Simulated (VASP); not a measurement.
Here is a VASP 6.6.1 calculation.

The input INCAR:

```
SYSTEM = Ba5Na4Al2O10
PREC = Accurate
ENCUT = 970
EDIFF = 1E-6
ISMEAR = -1
SIGMA = 0.05
LREAL = Auto
LASPH = .True.
NELM = 120
ALGO = Normal
ISIF = 2
LWAVE = .False.
LCHARG = .False.
GGA = PE
ISYM = 0
NBANDS = 92
GGA_COMPAT = .False.
```

Contents of KPOINTS:

```
Automatic mesh
0
Gamma
  1 1 1
  0 0 0
```

File POSCAR:

```
Ba5Na4Al2O10
1.0
    6.9327090000     -0.0765500000      0.0671430000
   -0.0765500000      7.2143380000     -0.0554530000
    0.0671430000     -0.0554530000      6.7389310000
Ba O Al Na
5 10 2 4
Direct
    0.7224290168      0.8928891801      0.2606603825
    0.4252681081      0.6299225365      0.8968102386
    0.9350411667      0.6623406552      0.8336962209
    0.4556669324      0.0968807524      0.6819322654
    0.9509299597      0.1475852283      0.6962298254
    0.2037040724      0.0696061133      0.4042609377
    0.6883162460      0.3909122225      0.8627719497
    0.0639717932      0.4454282588      0.5371030027
    0.4378837535      0.5420313886      0.3074611445
    0.2350534237      0.7762759716      0.6447424138
    0.6846806993      0.8092031228      0.6523457837
    0.7185012376      0.2101709040      0.3883589665
    0.4245837247      0.9720099740      0.0407481608
    0.1004119182      0.7034123867      0.1995235401
    1.0109782436      0.0284491262      0.0376035127
    0.1968294962      0.9479222486      0.1681460175
    0.2122004028      0.6218992557      0.4223485012
    0.7249371019      0.4242014533      0.1798050449
    0.0139769882      0.2758828085      0.2712186951
    0.4152989338      0.2509139259      0.2461135918
    0.6913931785      0.4923286966      0.5536846855
```

Potentials or basis: VASP PAW PBE potentials, release 64 (Ba_sv, O, Al, Na_sv).

Command:

```sh
$ cat potpaw_PBE.64/Ba_sv/POTCAR potpaw_PBE.64/O/POTCAR potpaw_PBE.64/Al/POTCAR potpaw_PBE.64/Na_sv/POTCAR > POTCAR
$ mpirun -np 1 vasp_gam > vasp.out
```

Problem. Predict the pressure.

Solution. 8.0 GPa.

Problem. Estimate the largest force.

Solution. 1.617 eV/Å.

Forces on the atoms (eV/Å):
```
Ba  -0.085  0.155  0.375
Ba  -0.348  0.417 -0.016
Ba   0.988  0.885  0.005
Ba  -0.100 -0.582  0.004
Ba  -0.057 -0.612 -0.162
O    0.133 -0.282 -1.165
O    0.083 -0.375 -0.065
O    0.198  0.882 -0.098
O   -0.242  0.686  0.434
O   -0.369 -0.982 -1.092
O    0.107  0.315  0.040
O   -0.571 -0.641  0.776
O   -0.348 -0.214  0.758
O    0.117  0.356  0.428
O   -1.002  0.883 -0.697
Al   0.534 -0.879  1.248
Al   1.032  0.154  0.788
Na  -0.363  0.317 -0.412
Na   0.293 -0.233 -0.251
Na   0.419 -0.217 -0.133
Na  -0.420 -0.035 -0.764
```

Caveat: the k points lie up to 0.93 Å⁻¹ apart; the atoms stand as in a frame of molecular dynamics.

A second look at the settings:

A setting needs another look in the VASP run above. LREAL = Auto evaluates the projectors on a real-space grid. That approximation is meant to save time in large cells, and LREAL = .FALSE. avoids its error.

So the calculation was run again with this line in the INCAR, all else as before:

```
LREAL = .FALSE.
```

|  | first run | second run |
| --- | --- | --- |
| pressure (GPa) | 8.03 | 8.15 |
| largest force on an atom (eV/Å) | 1.617 | 1.622 |

Here the values hardly move, which could only be known by checking.

Both runs used VASP 6.6.1, the later one in a build with local bug fixes that don't change this comparison. The second took 137 s on one core of an Intel Xeon Platinum 8259CL, on a shared host.
